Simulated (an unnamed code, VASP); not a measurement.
# Cross-check of NaGeCl3 between VASP and the unnamed code, part 2 of 3

One calculation is typed for both programs; each brings its own data sets. How far apart do they land? The cell is generated by rule, not measured, and may not be a known phase. The cell is taken from a series of runs on this material, whose earlier steps may have relaxed, scaled, displaced or heated it; both programs get it as it stands.

VASP 6.6.1 and the unnamed code.

So far: The structure; the unnamed code: zone-centre phonons, PBEsol.

## 3. VASP: zone-centre phonons, PBEsol

Level of this step: PBEsol; plane waves and PAW (Na_pv, Ge_d, Cl); invented cell (VASP).

The same cell, functional and mesh now go to VASP, with its own data sets.

Lines of VASP's logs that name or quote its potential files are left out.

Input file INCAR:

```
SYSTEM = NaGeCl3
PREC = Accurate
ENCUT = 500
EDIFF = 1E-08
NELM = 120
ISMEAR = 0
SIGMA = 0.01
LREAL = .FALSE.
ALGO = Normal
GGA = PS
NBANDS = 27
LORBIT = 11
LWAVE = .FALSE.
LCHARG = .FALSE.
ISIF = 2
IBRION = 8
LEPSILON = .TRUE.
LASPH = .TRUE.
GGA_COMPAT = .FALSE.
EFERMI = MIDGAP
KPAR = 2
```

Input file POSCAR:

```
NaGeCl3
1.0
    5.1317724219      0.0000000000      0.0000000000
    0.0000000000      5.1317724219      0.0000000000
    0.0000000000      0.0000000000      5.1317724219
Na Ge Cl
1 1 3
Direct
    0.0000000000      0.0000000000      0.0000000000
    0.5000000000      0.5000000000      0.5000000000
    0.5000000000      0.5000000000      0.0000000000
    0.5000000000      0.0000000000      0.5000000000
    0.0000000000      0.5000000000      0.5000000000
```

Input file KPOINTS:

```
Automatic mesh
0
Gamma
6 6 6
0 0 0
```

Potentials, in the order of the species: Na_pv, Ge_d and Cl (PBE family, release 64).

Started as:

```bash
> mpirun -np 2 vasp_std
```

Log:

```text
[banner, memory and clock lines left out]
running    2 mpi-ranks, on    1 nodes
 distrk:  each k-point on    1 cores,    2 groups
 distr:  one band on    1 cores,    1 groups

 POSCAR found type information on POSCAR NaGeCl
 POSCAR found :  3 types and       5 ions
|                                                                             |
|               ----> ADVICE to this user running VASP <----                  |
|                                                                             |
|     You enforced a specific xc type in the INCAR file but a different       |
|     [... a line on the potential file left out ...]
|     I HOPE YOU KNOW WHAT YOU ARE DOING!                                     |
|                                                                             |

 LDA part: xc-table for (Slater+PW92), standard interpolation
 POSCAR, INCAR and KPOINTS ok, starting setup
 FFT: planning ... GRIDC
 FFT: planning ... GRID_SOFT
 FFT: planning ... GRID
 WAVECAR not read
 entering main loop
       N       E                     dE             d eps       ncg     rms          rms(c)
DAV:   1     0.412228520278E+03    0.41223E+03   -0.19698E+04  1323   0.216E+03
DAV:   2     0.446854062302E+02   -0.36754E+03   -0.35566E+03  1227   0.620E+02
DAV:   3    -0.151725155578E+02   -0.59858E+02   -0.59173E+02  1277   0.167E+02
DAV:   4    -0.181245797911E+02   -0.29521E+01   -0.29386E+01  1327   0.447E+01
DAV:   5    -0.182082260132E+02   -0.83646E-01   -0.83509E-01  1378   0.720E+00    0.743E+00
DAV:   6    -0.177147776195E+02    0.49345E+00   -0.93145E-01  1469   0.634E+00    0.442E+00
DAV:   7    -0.176658964337E+02    0.48881E-01   -0.25093E-01  1404   0.264E+00    0.170E+00
DAV:   8    -0.176614909767E+02    0.44055E-02   -0.32368E-02  1282   0.165E+00    0.186E-01
DAV:   9    -0.176609905041E+02    0.50047E-03   -0.38889E-03  1461   0.595E-01    0.117E-01
DAV:  10    -0.176610243292E+02   -0.33825E-04   -0.12235E-03  1455   0.521E-01    0.229E-02
DAV:  11    -0.176610306770E+02   -0.63477E-05   -0.11921E-04  1530   0.109E-01    0.120E-02
DAV:  12    -0.176610317753E+02   -0.10983E-05   -0.11208E-05  1334   0.361E-02    0.490E-03
DAV:  13    -0.176610319590E+02   -0.18374E-06   -0.23607E-06  1417   0.186E-02    0.151E-03
DAV:  14    -0.176610319424E+02    0.16584E-07   -0.18538E-07  1417   0.284E-03    0.756E-04
DAV:  15    -0.176610319755E+02   -0.33062E-07   -0.55638E-09   924   0.921E-04    0.268E-04
DAV:  16    -0.176610319863E+02   -0.10823E-07   -0.31999E-09   751   0.404E-04    0.295E-05
DAV:  17    -0.176610319848E+02    0.15334E-08   -0.41277E-10   723   0.202E-04
   1 F= -.17661032E+02 E0= -.17661032E+02  d E =-.773634-150
 Linear response reoptimize wavefunctions to high precision
DAV:   1    -0.176610319863E+02   -0.14825E-08   -0.10024E-10   715   0.118E-04
DAV:   2    -0.176610319863E+02   -0.16371E-10   -0.41023E-11   672   0.609E-05
 Linear response G [H, r] |phi>, progress :
  Direction:   1
       N       E                     dE             d eps       ncg     rms
RMM:   1    -0.794796057508E+02   -0.79480E+02    0.12218E+03  1321   0.577E+02
RMM:   2    -0.140172829842E+03   -0.60693E+02   -0.13795E+02  2283   0.478E+01
RMM:   3    -0.141461997977E+03   -0.12892E+01   -0.72364E+00  2385   0.138E+01
RMM:   4    -0.141504363158E+03   -0.42365E-01   -0.56118E-01  2434   0.414E+00
RMM:   5    -0.141509027852E+03   -0.46647E-02   -0.62487E-02  2480   0.122E+00
RMM:   6    -0.141509561833E+03   -0.53398E-03   -0.65908E-03  2480   0.356E-01
RMM:   7    -0.141509582112E+03   -0.20279E-04   -0.28647E-04  2484   0.108E-01
RMM:   8    -0.141509234681E+03    0.34743E-03    0.53796E-04  2480   0.378E-02
RMM:   9    -0.141509483200E+03   -0.24852E-03   -0.28709E-03  2498   0.141E-02
RMM:  10    -0.141509520516E+03   -0.37317E-04   -0.27216E-03  2457   0.689E-03
RMM:  11    -0.141509646362E+03   -0.12585E-03   -0.18239E-03  2457   0.425E-03
RMM:  12    -0.141509612851E+03    0.33512E-04   -0.20908E-03  2411   0.331E-03
RMM:  13    -0.141509663594E+03   -0.50743E-04   -0.79428E-04  2370   0.290E-03
RMM:  14    -0.141509635901E+03    0.27693E-04   -0.19633E-03  2330   0.275E-03
RMM:  15    -0.141509678024E+03   -0.42123E-04   -0.66060E-04  2259   0.269E-03
RMM:  16    -0.141509656307E+03    0.21717E-04   -0.23204E-03  2230   0.266E-03
 Linear response G [H, r] |phi>, progress :
  Direction:   2
       N       E                     dE             d eps       ncg     rms
RMM:   1    -0.841348164129E+02   -0.84135E+02    0.11570E+03  1329   0.568E+02
RMM:   2    -0.118896687816E+03   -0.34762E+02   -0.13590E+02  2273   0.474E+01
RMM:   3    -0.120094612163E+03   -0.11979E+01   -0.77409E+00  2403   0.143E+01
RMM:   4    -0.120146361299E+03   -0.51749E-01   -0.51119E-01  2449   0.410E+00
RMM:   5    -0.120150723732E+03   -0.43624E-02   -0.50342E-02  2476   0.114E+00
[...]
change of polarisation eV/A/(eV/A) component  2 :    -0.134    19.528    -0.104
 dielectric tensor                  component  2 :    -0.179    27.146    -0.140
 Linear response to external field, progress :
  Direction:   3
       N       E                     dE             d eps       ncg     rms          rms(c)
RMM:   1    -0.634068725616E+01   -0.63407E+01   -0.52424E+01  2855   0.172E+01
RMM:   2    -0.100766083532E+02   -0.37359E+01   -0.40989E-01  4495   0.245E+00    0.378E+00
[...]
force on displaced ion       1 direction 1 :   0.451  -0.000   0.000
 Born effective charge ion    1 direction 1 :   1.282   0.000   0.000
 Linear response progress:
  Degree of freedom:   2/  4
       N       E                     dE             d eps       ncg     rms          rms(c)
RMM:   1    -0.193353501122E+00   -0.19335E+00    0.40830E+00  2594   0.342E+01
RMM:   2    -0.199294855023E+00   -0.59414E-02   -0.13006E-02  3983   0.576E-01    0.156E-01
RMM:   3    -0.198956586101E+00    0.33827E-03   -0.10204E-03  4195   0.180E-01    0.936E-02
RMM:   4    -0.198626860864E+00    0.32973E-03   -0.20090E-04  4518   0.819E-02    0.217E-02
RMM:   5    -0.198605392824E+00    0.21468E-04   -0.28805E-05  4653   0.319E-02    0.505E-03
RMM:   6    -0.198631068229E+00   -0.25675E-04   -0.71573E-06  4708   0.136E-02    0.563E-04
RMM:   7    -0.198630748180E+00    0.32005E-06   -0.27568E-06  4775   0.667E-03    0.480E-04
RMM:   8    -0.198631740734E+00   -0.99255E-06   -0.12266E-06  4841   0.361E-03    0.667E-04
RMM:   9    -0.198631383458E+00    0.35728E-06   -0.70237E-07  4769   0.239E-03    0.155E-03
RMM:  10    -0.198625383655E+00    0.59998E-05   -0.10549E-06  4618   0.208E-03    0.294E-03
RMM:  11    -0.198638436711E+00   -0.13053E-04   -0.20597E-06  4765   0.206E-03    0.187E-04
RMM:  12    -0.198641660420E+00   -0.32237E-05   -0.83893E-07  4920   0.107E-03    0.819E-04
RMM:  13    -0.198637993071E+00    0.36673E-05   -0.60415E-07  4428   0.814E-04    0.675E-05
RMM:  14    -0.198638464247E+00   -0.47118E-06   -0.78631E-07  4847   0.401E-04    0.203E-05
RMM:  15    -0.198638839582E+00   -0.37533E-06   -0.51402E-07  4740   0.262E-04    0.966E-05
RMM:  16    -0.198638610762E+00    0.22882E-06   -0.39674E-07  4754   0.201E-04    0.255E-05
RMM:  17    -0.198638498173E+00    0.11259E-06   -0.28171E-07  4924   0.164E-04    0.100E-05
RMM:  18    -0.198638487294E+00    0.10878E-07   -0.23203E-07  4822   0.127E-04    0.194E-05
RMM:  19    -0.198638512145E+00   -0.24851E-07   -0.17444E-07  4632   0.103E-04    0.181E-05
RMM:  20    -0.198638511949E+00    0.19607E-09   -0.14779E-07  4023   0.870E-05    0.217E-05
RMM:  21    -0.198638536105E+00   -0.24156E-07   -0.11723E-07  4637   0.766E-05    0.192E-05
 first order change of Fermi-energy  -0.49663E-03
 force on displaced ion       2 direction 1 :  -0.362  -0.000   0.000
 Born effective charge ion    2 direction 1 :   4.722   0.000   0.000
 Linear response progress:
  Degree of freedom:   3/  4
       N       E                     dE             d eps       ncg     rms          rms(c)
RMM:   1    -0.203715719977E+00   -0.20372E+00   -0.10100E-02  6691   0.170E+00
RMM:   2    -0.201671171380E+00    0.20445E-02   -0.95756E-03  7130   0.393E-01    0.447E-02
RMM:   3    -0.201932816561E+00   -0.26165E-03   -0.82321E-04  7448   0.926E-02    0.273E-02
RMM:   4    -0.202212915028E+00   -0.28010E-03   -0.47140E-05  6902   0.265E-02    0.147E-02
RMM:   5    -0.202377328088E+00   -0.16441E-03   -0.15571E-05  6709   0.142E-02    0.578E-03
RMM:   6    -0.202306921896E+00    0.70406E-04   -0.28721E-06  6775   0.670E-03    0.131E-03
RMM:   7    -0.202331796297E+00   -0.24874E-04   -0.35093E-07  7170   0.231E-03    0.723E-04
RMM:   8    -0.202330029552E+00    0.17667E-05   -0.51757E-08  6698   0.111E-03    0.177E-04
RMM:   9    -0.202330012606E+00    0.16946E-07   -0.12960E-07  7673   0.354E-04    0.126E-04
RMM:  10    -0.202329866289E+00    0.14632E-06    0.92212E-08  7086   0.172E-04    0.190E-05
RMM:  11    -0.202330158428E+00   -0.29214E-06   -0.15953E-07  7476   0.878E-05    0.106E-05
RMM:  12    -0.202329857930E+00    0.30050E-06    0.34529E-07  7246   0.657E-05    0.581E-06
RMM:  13    -0.202329940067E+00   -0.82137E-07   -0.32976E-07  7297   0.521E-05    0.166E-06
RMM:  14    -0.202329943197E+00   -0.31300E-08    0.24377E-07  6644   0.484E-05    0.207E-06
RMM:  15    -0.202329951445E+00   -0.82483E-08   -0.14721E-07  5884   0.477E-05    0.454E-07
RMM:  16    -0.202329951160E+00    0.28495E-09    0.23182E-07  5134   0.473E-05    0.277E-07
RMM:  17    -0.202329948772E+00    0.23883E-08   -0.13186E-07  4954   0.474E-05    0.188E-07
RMM:  18    -0.202329949267E+00   -0.49550E-09    0.22631E-07  4850   0.474E-05    0.180E-07
RMM:  19    -0.202329948127E+00    0.11406E-08   -0.10851E-07  4793   0.475E-05    0.140E-07
RMM:  20    -0.202329949871E+00   -0.17440E-08    0.20456E-07  4784   0.474E-05    0.179E-07
RMM:  21    -0.202329947202E+00    0.26685E-08   -0.89401E-08  4791   0.475E-05    0.198E-07
 first order change of Fermi-energy   0.14466E-03
 force on displaced ion       3 direction 1 :  -0.213   0.000   0.000
 Born effective charge ion    3 direction 1 :   0.629   0.000   0.000
 Linear response progress:
  Degree of freedom:   4/  4
       N       E                     dE             d eps       ncg     rms          rms(c)
RMM:   1    -0.201568123901E+00   -0.20157E+00    0.55411E-02  4387   0.183E+00
RMM:   2    -0.201782715840E+00   -0.21459E-03   -0.80822E-03  4106   0.396E-01    0.181E-01
RMM:   3    -0.202371582066E+00   -0.58887E-03   -0.63029E-04  4473   0.120E-01    0.877E-02
RMM:   4    -0.203118150644E+00   -0.74657E-03   -0.15694E-04  3977   0.536E-02    0.144E-02
RMM:   5    -0.203130551455E+00   -0.12401E-04   -0.81326E-06  4665   0.139E-02    0.782E-03
RMM:   6    -0.203052131324E+00    0.78420E-04   -0.61473E-06  4092   0.862E-03    0.183E-03
RMM:   7    -0.203084593341E+00   -0.32462E-04   -0.36420E-07  4326   0.283E-03    0.985E-04
RMM:   8    -0.203096323958E+00   -0.11731E-04   -0.16440E-07  4152   0.146E-03    0.552E-04
RMM:   9    -0.203091067385E+00    0.52566E-05    0.44186E-07  4429   0.521E-04    0.275E-04
RMM:  10    -0.203094114983E+00   -0.30476E-05   -0.33789E-07  4331   0.286E-04    0.559E-05
RMM:  11    -0.203092924709E+00    0.11903E-05    0.60504E-07  4737   0.121E-04    0.331E-05
RMM:  12    -0.203093014401E+00   -0.89692E-07   -0.39070E-07  4714   0.680E-05    0.239E-05
RMM:  13    -0.203093000478E+00    0.13923E-07    0.10639E-07  4913   0.536E-05    0.545E-06
RMM:  14    -0.203093002249E+00   -0.17711E-08   -0.13797E-07  4632   0.496E-05    0.163E-06
RMM:  15    -0.203093025598E+00   -0.23349E-07    0.15473E-07  4396   0.458E-05    0.124E-06
RMM:  16    -0.203093025679E+00   -0.81803E-10   -0.13185E-08  3451   0.444E-05    0.720E-07
 first order change of Fermi-energy   0.68140E-03
 force on displaced ion       3 direction 3 :   0.000  -0.000  -0.037
 Born effective charge ion    3 direction 3 :   0.000   0.000  -8.040
 Born effective charges drift removed
 Linear response finished
```

## A fault in the set-up: too coarse a k mesh for the dielectric tensor

The dielectric tensor of VASP's phonon run in step 3 comes from a 6×6×6 mesh. It converges far more slowly with the k mesh than the energy does, because the transitions with the least energy weigh most and often lie in a small part of the zone. VASP doesn't warn of that, so only denser meshes can show it.

The rerun has a denser mesh (without the modes, to save time). Changes to INCAR:

```diff
-IBRION = 8
-KPAR = 2
```

KPOINTS:

```
Automatic mesh
0
Gamma
36 36 36
0 0 0
```

VASP rounds the bands to 32 for these ranks. Before and after:

| run | k mesh | ε∞ xx |
| --- | --- | --- |
| first run | 6×6×6 | 27.146 |
| the same again | 6×6×6 | 27.146 |
| test | 9×9×9 | 6.235 |
| test | 12×12×12 | 9.555 |
| test | 18×18×18 | 7.899 |
| test | 24×24×24 | 7.552 |
| rerun | 36×36×36 | 7.420 |

The series hasn't fully settled: in its last step ε∞ xx goes from 7.552 to 7.420 (-1.8 %), so the rerun's values aren't final. The first run was on 2 MPI ranks of Intel Xeon Platinum 8488C (Sapphire Rapids), shared host. The new runs used another build of VASP 6.6.1, and the rerun was on 8 MPI ranks of AMD EPYC (Zen 3) in a virtual machine, shared host.

ε∞ xx goes from 27.146 to 7.420 (-72.7 %). These values supersede the first ones. Other numbers and conclusions that rest on the first run may be off too.

(Continued in part 3 of 3.)

[Lines on the potential files, build, host, timing and source positions are cut from VASP's logs without a mark.]

[Logs are printed without paths, hosts, clocks, repeated set-up lines and the standing remarks that a program may print on its own settings, such as how far it seeks lower states.]

[Hosts, paths, dates, database ids (printed as entryN), source tags and the programs' standing remarks are cut or masked in the printed files.]

[VASP runs that did not converge can be left out without a line of their own.]
